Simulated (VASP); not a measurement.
# Mg3H2 (Pm-3m) in VASP: notebook

The runs below take Mg3H2 through single point, relaxation of cell and atoms, with PBE.

Program: VASP 6.6.1. These are calculated values, not measurements. Logs are shortened: lines on timing, memory, paths and dates and some standing lists are left out, and cuts for length are marked.

### 1 The cell of the first run

Symmetry: Pm-3m, No. 221, cubic system. Conventional cell: a = 4.370 Å, b = 4.370 Å, c = 4.370 Å, α = 90.00°, β = 90.00°, γ = 90.00°. Within 2.9 Å of Mg (site symmetry 4/mmm) lie 2 H at 2.18 Å. Within 4.1 Å of H (site symmetry m-3m) lie 12 Mg at 3.09 Å and 8 H at 3.78 Å. Within 2.9 Å of H (site symmetry m-3m) lie 6 Mg at 2.18 Å.

The cell was built from a structure type or drawn by symmetry, and may not be a known phase.

### 2 Single point, PBE

File INCAR:

```
PREC     = Accurate       # precision mode
ENCUT    = 520            # plane-wave cutoff, eV
EDIFF    = 1E-6           # SCF threshold, eV
ISMEAR   = 0              # smearing method
SIGMA    = 0.1            # smearing width, eV
LREAL    = F              # projectors in reciprocal space
LASPH    = T              # aspherical terms in the spheres
NELM     = 80             # most SCF steps
ALGO     = Normal         # electronic algorithm
ISIF     = 2              # what is computed and relaxed
LWAVE    = F              # write WAVECAR
LCHARG   = T              # write CHGCAR
GGA      = PE             # functional
LELF     = T              # ELF
LVHAR    = T            
NBANDS   = 12             # bands
```

File KPOINTS:

```
Automatic mesh
0
Gamma
  4 4 4
```

File POSCAR:

```
Mg3H2
1.0
    4.3698507757      0.0000000000      0.0000000000
    0.0000000000      4.3698507757      0.0000000000
    0.0000000000      0.0000000000      4.3698507757
Mg H
3 2
Direct
    0.0000000000      0.5000000000      0.5000000000
    0.5000000000      0.0000000000      0.5000000000
    0.5000000000      0.5000000000      0.0000000000
    0.0000000000      0.0000000000      0.0000000000
    0.5000000000      0.5000000000      0.5000000000
```

Potentials or basis: VASP PAW PBE potentials, release 64 (Mg, H).

Launch:

```
$ cat potpaw_PBE.64/Mg/POTCAR potpaw_PBE.64/H/POTCAR > POTCAR
$ mpirun -np 1 vasp_std > vasp.out
```

OUTCAR:

```text
PREC = Accurate
   ENCUT = 520
   EDIFF = 1E-6
   ISMEAR = 0
   LREAL = F
   LASPH = T
   NELM = 80
   ISIF = 2
   GGA = PE

 ion  position               nearest neighbor table
   1  0.000  0.500  0.500-   5 2.18   5 2.18   2 3.09   3 3.09   2 3.09   2 3.09   3 3.09   3 3.09
                             3 3.09   2 3.09
   2  0.500  0.000  0.500-   5 2.18   5 2.18   1 3.09   3 3.09   1 3.09   3 3.09   3 3.09   3 3.09
                             1 3.09   1 3.09
   3  0.500  0.500  0.000-   5 2.18   5 2.18   1 3.09   1 3.09   2 3.09   2 3.09   2 3.09   2 3.09
                             1 3.09   1 3.09
   4  0.000  0.000  0.000-
   5  0.500  0.500  0.500-   1 2.18   2 2.18   3 2.18   3 2.18   2 2.18   1 2.18

  LATTYP: Found a simple cubic cell.
 ALAT       =     4.3698507757

  Lattice vectors:

 A1 = (   4.3698507757,   0.0000000000,   0.0000000000)
 A2 = (   0.0000000000,   4.3698507757,   0.0000000000)
 A3 = (   0.0000000000,   0.0000000000,   4.3698507757)

Analysis of symmetry for initial positions (statically):
=====================================================================
 Subroutine PRICEL returns:
 Original cell was already a primitive cell.

 Routine SETGRP: Setting up the symmetry group for a
 simple cubic supercell.

 Subroutine GETGRP returns: Found 48 space group operations
 (whereof 48 operations were pure point group operations)
 out of a pool of 48 trial point group operations.

The static configuration has the point symmetry O_h .

Analysis of symmetry for dynamics (positions and initial velocities):
=====================================================================
 Subroutine PRICEL returns:
 Original cell was already a primitive cell.

 Routine SETGRP: Setting up the symmetry group for a
 simple cubic supercell.

 Subroutine GETGRP returns: Found 48 space group operations
 (whereof 48 operations were pure point group operations)
 out of a pool of 48 trial point group operations.

The dynamic configuration has the point symmetry O_h .

 Subroutine INISYM returns: Found 48 space group operations
 (whereof 48 operations are pure point group operations),
 and found     1 'primitive' translations

----------------------------------------------------------------------------------------

                                     Primitive cell

[... 92 lines left out ...]
   NELECT =       8.0000    total number of electrons
   NUPDOWN=      -1.0000    fix difference up-down
   EMIN   =  10.00;   EMAX   =-10.00  energy-range for DOS
   EFERMI =   0.00;   METHOD = LEGACY
   ISMEAR =     0;   SIGMA  =   0.10  broadening in eV -4-tet -1-fermi 0-gaus
   EFERMI_NEDOS =   21; number of points for ismear=-14 and -15
   IALGO  =     38    algorithm
   IMIX   =      4    mixing-type and parameters
     AMIX     =   0.40;   BMIX     =  1.00
     AMIX_MAG =   1.60;   BMIX_MAG =  1.00
  volume/ion in A,a.u.               =      16.69       112.62
  Fermi-wavevector in a.u.,A,eV,Ry     =   0.749270  1.415915  7.638382  0.561405
  Thomas-Fermi vector in A             =   1.845751
   LORBIT       =      0    0 simple, 1 ext, 2 COOP (PROOUT), +10 PAW based schemes
   GGA     = PE    functional components
   LHFCALC =     F    Hartree Fock is set to
   AEXX    =    0.0000 exact exchange contribution
   IVDW    =     0    specifies the selected vdW correction
   LEPSILON=     F    determine dielectric tensor
   LRPA    =     F    only Hartree local field effects (RPA)
 non-spin polarized calculation
 Gauss-broadening in eV      SIGMA  =   0.10
  energy-cutoff  :      520.00
  volume of cell :       83.44
 maximum number of plane-waves:      2301
 NGX is ok and might be reduce to    36
   NGX = 17   NGY = 17   NGZ = 17

 number of electron       8.0000000 magnetization

 Free energy of the ion-electron system (eV)
  ---------------------------------------------------
  ext. energy  EPLUGINS =         0.00000000
  ---------------------------------------------------
  free energy    TOTEN  =        -8.81110583 eV

  energy without entropy =       -8.79916511  energy(sigma->0) =       -8.80513547

 E-fermi :   2.0434     XC(G=0):  -8.3029

 val. band max:        2.0171121323   @ k =   0.5000   0.5000   0.2500
 cond. band min:       2.0623278749   @ k =   0.2500   0.2500   0.2500
 fundamental gap:      0.0452157426
 Fermi energy:         2.0434469783

 k-point     1 :       0.0000    0.0000    0.0000
  band No.  band energies     occupation
      1      -6.1509      2.00000
      2      -1.3666      2.00000
      3       2.4383      0.00000
      4       2.4383      0.00000
      5       2.4383      0.00000
      6       3.8676      0.00000
      7       3.8676      0.00000
      8       4.4710      0.00000
      9       9.3496      0.00000
     10       9.3496      0.00000
     11       9.3496      0.00000
     12      10.1025      0.00000
[... 121 lines left out ...]
 k-point    10 :       0.5000    0.5000    0.5000
  band No.  band energies     occupation
      1      -4.1999      2.00000
      2      -0.6635      2.00000
      3       0.9271      2.00000
      4       0.9271      2.00000
      5       0.9271      2.00000
      6       1.5660      2.00000
      7       1.5660      2.00000
      8       1.5660      2.00000
      9      10.1066      0.00000
     10      10.9273      0.00000
     11      13.8035      0.00000
     12      13.8035      0.00000

------------------------ aborting loop because EDIFF is reached ----------------------------------------

  FORCE on cell =-STRESS in cart. coord.  units (eV):
  Direction    XX          YY          ZZ          XY          YZ          ZX
  --------------------------------------------------------------------------------------
  -------------------------------------------------------------------------------------
  Total       -0.2240661     -0.2240661     -0.2240661      0.0000000      0.0000000     -0.0000000
  in kB       -4.3021632     -4.3021632     -4.3021632      0.0000000      0.0000000     -0.0000000
  external PRESSURE =      -4.3021632 kB  Pullay stress =       0.0000000 kB

 VOLUME and BASIS-vectors are now :
 -----------------------------------------------------------------------------
  energy-cutoff  :      520.00
  volume of cell :       83.44
      direct lattice vectors                 reciprocal lattice vectors
     4.369850776  0.000000000  0.000000000     0.228840766  0.000000000  0.000000000
     0.000000000  4.369850776  0.000000000     0.000000000  0.228840766  0.000000000
     0.000000000  0.000000000  4.369850776     0.000000000  0.000000000  0.228840766

 POSITION                                       TOTAL-FORCE (eV/Angst)
 -----------------------------------------------------------------------------------
      0.00000      2.18493      2.18493         0.000000      0.000000      0.000000
      2.18493      0.00000      2.18493         0.000000      0.000000      0.000000
      2.18493      2.18493      0.00000         0.000000      0.000000      0.000000
      0.00000      0.00000      0.00000         0.000000      0.000000      0.000000
      2.18493      2.18493      2.18493         0.000000      0.000000      0.000000
 -----------------------------------------------------------------------------------
    total drift:                               -0.000000      0.000000      0.000000

  FREE ENERGIE OF THE ION-ELECTRON SYSTEM (eV)
  ---------------------------------------------------
  free  energy   TOTEN  =        -8.8111058294 eV

  energy  without entropy=       -8.7991651099  energy(sigma->0) =       -8.80513547
```

Run time: 18 s. Hardware: 1 thread of AMD EPYC 7R13, shared host; peak memory 0.17 GiB.

What came out:

- Free energy: -8.8111 eV
- Pressure: -0.4 GPa
- Band gap on the k mesh: zero (bands 4 and 5 overlap by 1.91 eV)

Levels at points of the mesh, in eV from the Fermi level:
```
           k point  band 1  band 2  band 3  band 4  band 5  band 6  band 7  band 8  band 9
(0.00, 0.00, 0.00)   -8.19   -3.41    0.39    0.39    0.39    1.82    1.82    2.43    7.31
(0.50, 0.00, 0.00)   -7.31   -5.02   -0.29    0.44    1.56    1.56    2.99    2.99    3.30
(0.50, 0.50, 0.00)   -6.71   -3.62   -2.71   -2.71    2.47    2.55    2.67    4.19    4.19
(0.50, 0.50, 0.50)   -6.24   -2.71   -1.12   -1.12   -1.12   -0.48   -0.48   -0.48    8.06
```

### 3 Relaxation of cell and atoms, PBE

This run uses another cell than the first one, of 15.26 Å³/atom.

File INCAR:

```
SYSTEM = Mg3H2
ALGO     = Normal         ! electronic algorithm
EDIFF    = 1E-6           ! SCF threshold, eV
EDIFFG   = -0.04          ! ionic threshold
ENCUT    = 600            ! plane-wave cutoff, eV
GGA      = PE             ! functional
IBRION   = 2              ! ionic algorithm
ISIF     = 3              ! what is computed and relaxed
ISMEAR   = 0              ! smearing method
LASPH    = .TRUE.         ! aspherical terms in the spheres
LCHARG   = .FALSE.        ! write CHGCAR
LREAL    = .FALSE.        ! projectors in reciprocal space
LWAVE    = .FALSE.        ! write WAVECAR
NELM     = 100            ! most SCF steps
NSW      = 90             ! ionic steps
PREC     = Accurate       ! precision mode
SIGMA    = 0.1            ! smearing width, eV
```

File KPOINTS:

```
k-points
0
G
  4 4 4
  0 0 0
```

Edit POSCAR of step 2 so:

```diff
@@ -2,5 +2,5 @@
 1.0
-    4.3698507757      0.0000000000      0.0000000000
-    0.0000000000      4.3698507757      0.0000000000
-    0.0000000000      0.0000000000      4.3698507757
+    4.2412093400      0.0000000000      0.0000000000
+    0.0000000000      4.2412093400      0.0000000000
+    0.0000000000      0.0000000000      4.2412093400
 Mg H
```

Potentials or basis: VASP PAW PBE potentials, release 64 (Mg, H).

Launch:

```
$ cat potpaw_PBE.64/Mg/POTCAR potpaw_PBE.64/H/POTCAR > POTCAR
$ mpirun -np 1 vasp_std > vasp.out
```

OUTCAR:

```text
SYSTEM = Mg3H2
   EDIFF = 1E-6
   EDIFFG = -0.04
   ENCUT = 600
   GGA = PE
   IBRION = 2
   ISIF = 3
   ISMEAR = 0
   LASPH = .TRUE.
   LREAL = .FALSE.
   NELM = 100
   NSW = 90
   PREC = Accurate

 ion  position               nearest neighbor table
   1  0.000  0.500  0.500-   5 2.12   5 2.12   2 3.00   3 3.00   2 3.00   2 3.00   3 3.00   3 3.00
                             3 3.00   2 3.00
   2  0.500  0.000  0.500-   5 2.12   5 2.12   1 3.00   3 3.00   1 3.00   3 3.00   3 3.00   3 3.00
                             1 3.00   1 3.00
   3  0.500  0.500  0.000-   5 2.12   5 2.12   1 3.00   1 3.00   2 3.00   2 3.00   2 3.00   2 3.00
                             1 3.00   1 3.00
   4  0.000  0.000  0.000-
   5  0.500  0.500  0.500-   1 2.12   2 2.12   3 2.12   3 2.12   2 2.12   1 2.12

  LATTYP: Found a simple cubic cell.
 ALAT       =     4.2412093400
[... 181 lines left out ...]
  -------------------------------------------------------------------------------------
  Total        1.4264569      1.4264569      1.4264569     -0.0000000     -0.0000000     -0.0000000
  in kB       29.9571231     29.9571231     29.9571231     -0.0000000     -0.0000000     -0.0000000
  external PRESSURE =      29.9571231 kB  Pullay stress =       0.0000000 kB
[... 65 lines left out ...]
--------------------------------------- Ionic step        3  -------------------------------------------

 number of electron       8.0000000 magnetization

 Free energy of the ion-electron system (eV)
  ---------------------------------------------------
  ext. energy  EPLUGINS =         0.00000000
  ---------------------------------------------------
  free energy    TOTEN  =        -8.81210558 eV

  energy without entropy =       -8.80011968  energy(sigma->0) =       -8.80611263

 E-fermi :   2.0849     XC(G=0):  -8.3249

 val. band max:        2.0596486663   @ k =   0.5000   0.5000   0.2500
 cond. band min:       2.1030608161   @ k =   0.2500   0.2500   0.2500
 fundamental gap:      0.0434121498
 Fermi energy:         2.0849373759

 k-point     1 :       0.0000    0.0000    0.0000
  band No.  band energies     occupation
      1      -6.1520      2.00000
      2      -1.3502      2.00000
      3       2.4734      0.00000
      4       2.4734      0.00000
      5       2.4734      0.00000
      6       3.9169      0.00000
      7       3.9169      0.00000
      8       4.5319      0.00000
[... 129 lines left out ...]
  FREE ENERGIE OF THE ION-ELECTRON SYSTEM (eV)
  ---------------------------------------------------
  free  energy   TOTEN  =        -8.8121055817 eV

  energy  without entropy=       -8.8001196809  energy(sigma->0) =       -8.80611263

 reached required accuracy - stopping structural energy minimisation
```

OSZICAR:

```text
N       E                     dE             d eps       ncg     rms          rms(c)
DAV:   1     0.100434383591E+01    0.10043E+01   -0.25617E+03   160   0.783E+02
DAV:   2    -0.905693508460E+01   -0.10061E+02   -0.97789E+01   192   0.610E+01
DAV:   3    -0.934666512127E+01   -0.28973E+00   -0.28961E+00   200   0.124E+01
[... 21 lines left out ...]
DAV:   2    -0.881242692486E+01    0.65345E-03   -0.13745E-03   176   0.282E-01    0.113E-01
DAV:   3    -0.881212376425E+01    0.30316E-03   -0.11124E-03   176   0.170E-01    0.196E-02
DAV:   4    -0.881210984938E+01    0.13915E-04   -0.64026E-05   160   0.613E-02    0.899E-03
DAV:   5    -0.881210559507E+01    0.42543E-05   -0.14229E-05   168   0.232E-02    0.175E-03
DAV:   6    -0.881210558173E+01    0.13343E-07   -0.35727E-07    80   0.471E-03
   3 F= -.88121056E+01 E0= -.88061126E+01  d E =-.533583E-01
```

CONTCAR:

```text
Mg3H2
   1.00000000000000
     4.3595487158360937   -0.0000000000000000   -0.0000000000000000
    -0.0000000000000000    4.3595487158360937   -0.0000000000000000
     0.0000000000000000   -0.0000000000000000    4.3595487158360937
  Mg              H
     3     2
Direct
     0.0000000000000000    0.5000000000000000    0.5000000000000000
     0.5000000000000000    0.0000000000000000    0.5000000000000000
     0.5000000000000000    0.5000000000000000    0.0000000000000000
     0.0000000000000000    0.0000000000000000    0.0000000000000000
     0.5000000000000000    0.5000000000000000    0.5000000000000000

  0.00000000E+00  0.00000000E+00  0.00000000E+00
  0.00000000E+00  0.00000000E+00  0.00000000E+00
  0.00000000E+00  0.00000000E+00  0.00000000E+00
  0.00000000E+00  0.00000000E+00  0.00000000E+00
  0.00000000E+00  0.00000000E+00  0.00000000E+00
```

It took 36 s on 1 thread of AMD EPYC 7R13, shared host; peak memory 0.17 GiB.

Results:

* Free energy: -8.8121 eV
* Relaxed volume: 16.57 Å³/atom
* Relaxed cell: a = 4.360 Å, b = 4.360 Å, c = 4.360 Å, α = 90.00°, β = 90.00°, γ = 90.00°
* Space group after relaxing (to 0.1 Å): Pm-3m (No. 221)
* Energy gained by relaxing: 10.7 meV/atom
* Ionic steps: 3
* Pressure after relaxing: -0.2 GPa

Step by step:
| step | energy change (eV) | largest force (eV/Å) | pressure (GPa) | volume (Å³) |
| --- | --- | --- | --- | --- |
| 1 | 0.0000 | 0.0000 | 3.00 | 76.29 |
| 2 | -0.0422 | 0.0000 | 1.30 | 79.48 |
| 3 | -0.0534 | 0.0000 | -0.18 | 82.86 |

Final structure:
```yaml
crystal:
  lattice:
    - [4.35955, 0.00000, 0.00000]
    - [0.00000, 4.35955, 0.00000]
    - [0.00000, 0.00000, 4.35955]
  atoms:
    - { symbol: Mg, position: [0.00000, 0.50000, 0.50000] }
    - { symbol: Mg, position: [0.50000, 0.00000, 0.50000] }
    - { symbol: Mg, position: [0.50000, 0.50000, 0.00000] }
    - { symbol: H, position: [0.00000, 0.00000, 0.00000] }
    - { symbol: H, position: [0.50000, 0.50000, 0.50000] }
```

Caveat: the k points lie up to 0.36 Å⁻¹ apart in the final cell; the highest band isn't always empty, so the run may have too few bands.

The «fundamental gap» in VASP's log is the distance between the sampled levels on either side of the Fermi energy, which even a metal has on a finite mesh.

A closer look at the VASP input:

There is a warning in the output of one of the VASP runs behind these results (Mg3H2, PBE, 4×4×4 mesh):

```
Your highest band is occupied at some k-points! Unless you are
performing a calculation for an insulator or semiconductor, without
unoccupied bands, you have included TOO FEW BANDS!! Please increase
the parameter NBANDS in file INCAR to ensure that the highest band
is unoccupied at all k-points. It is always recommended to include
a few unoccupied bands to accelerate the convergence of
molecular-dynamics runs (even for insulators or semiconductors),
since the presence of unoccupied bands improves wavefunction
prediction and helps to suppress 'band-crossings'.
```

With 8 bands the highest one wasn't always empty. A run without an empty band can't tell whether further states should be occupied, and if they should, its results are off.

So the calculation was run again with this line in the INCAR, and nothing else changed:

```
NBANDS = 14
```

The warning no longer appears.

|  | first run | second run |
| --- | --- | --- |
| energy per atom, σ → 0 (eV) | -1.7612 | -1.7612 |
| relaxed volume per atom (Å³) | 16.57 | 16.56 |
| relaxed length of the first cell vector (Å) | 4.360 | 4.358 |

Here the values hardly move, which could only be known by checking.

Both runs used VASP 6.6.1, the later one in a build with local bug fixes. The second took 19 s on one core of an Intel Xeon 6975P-C, on a shared host.
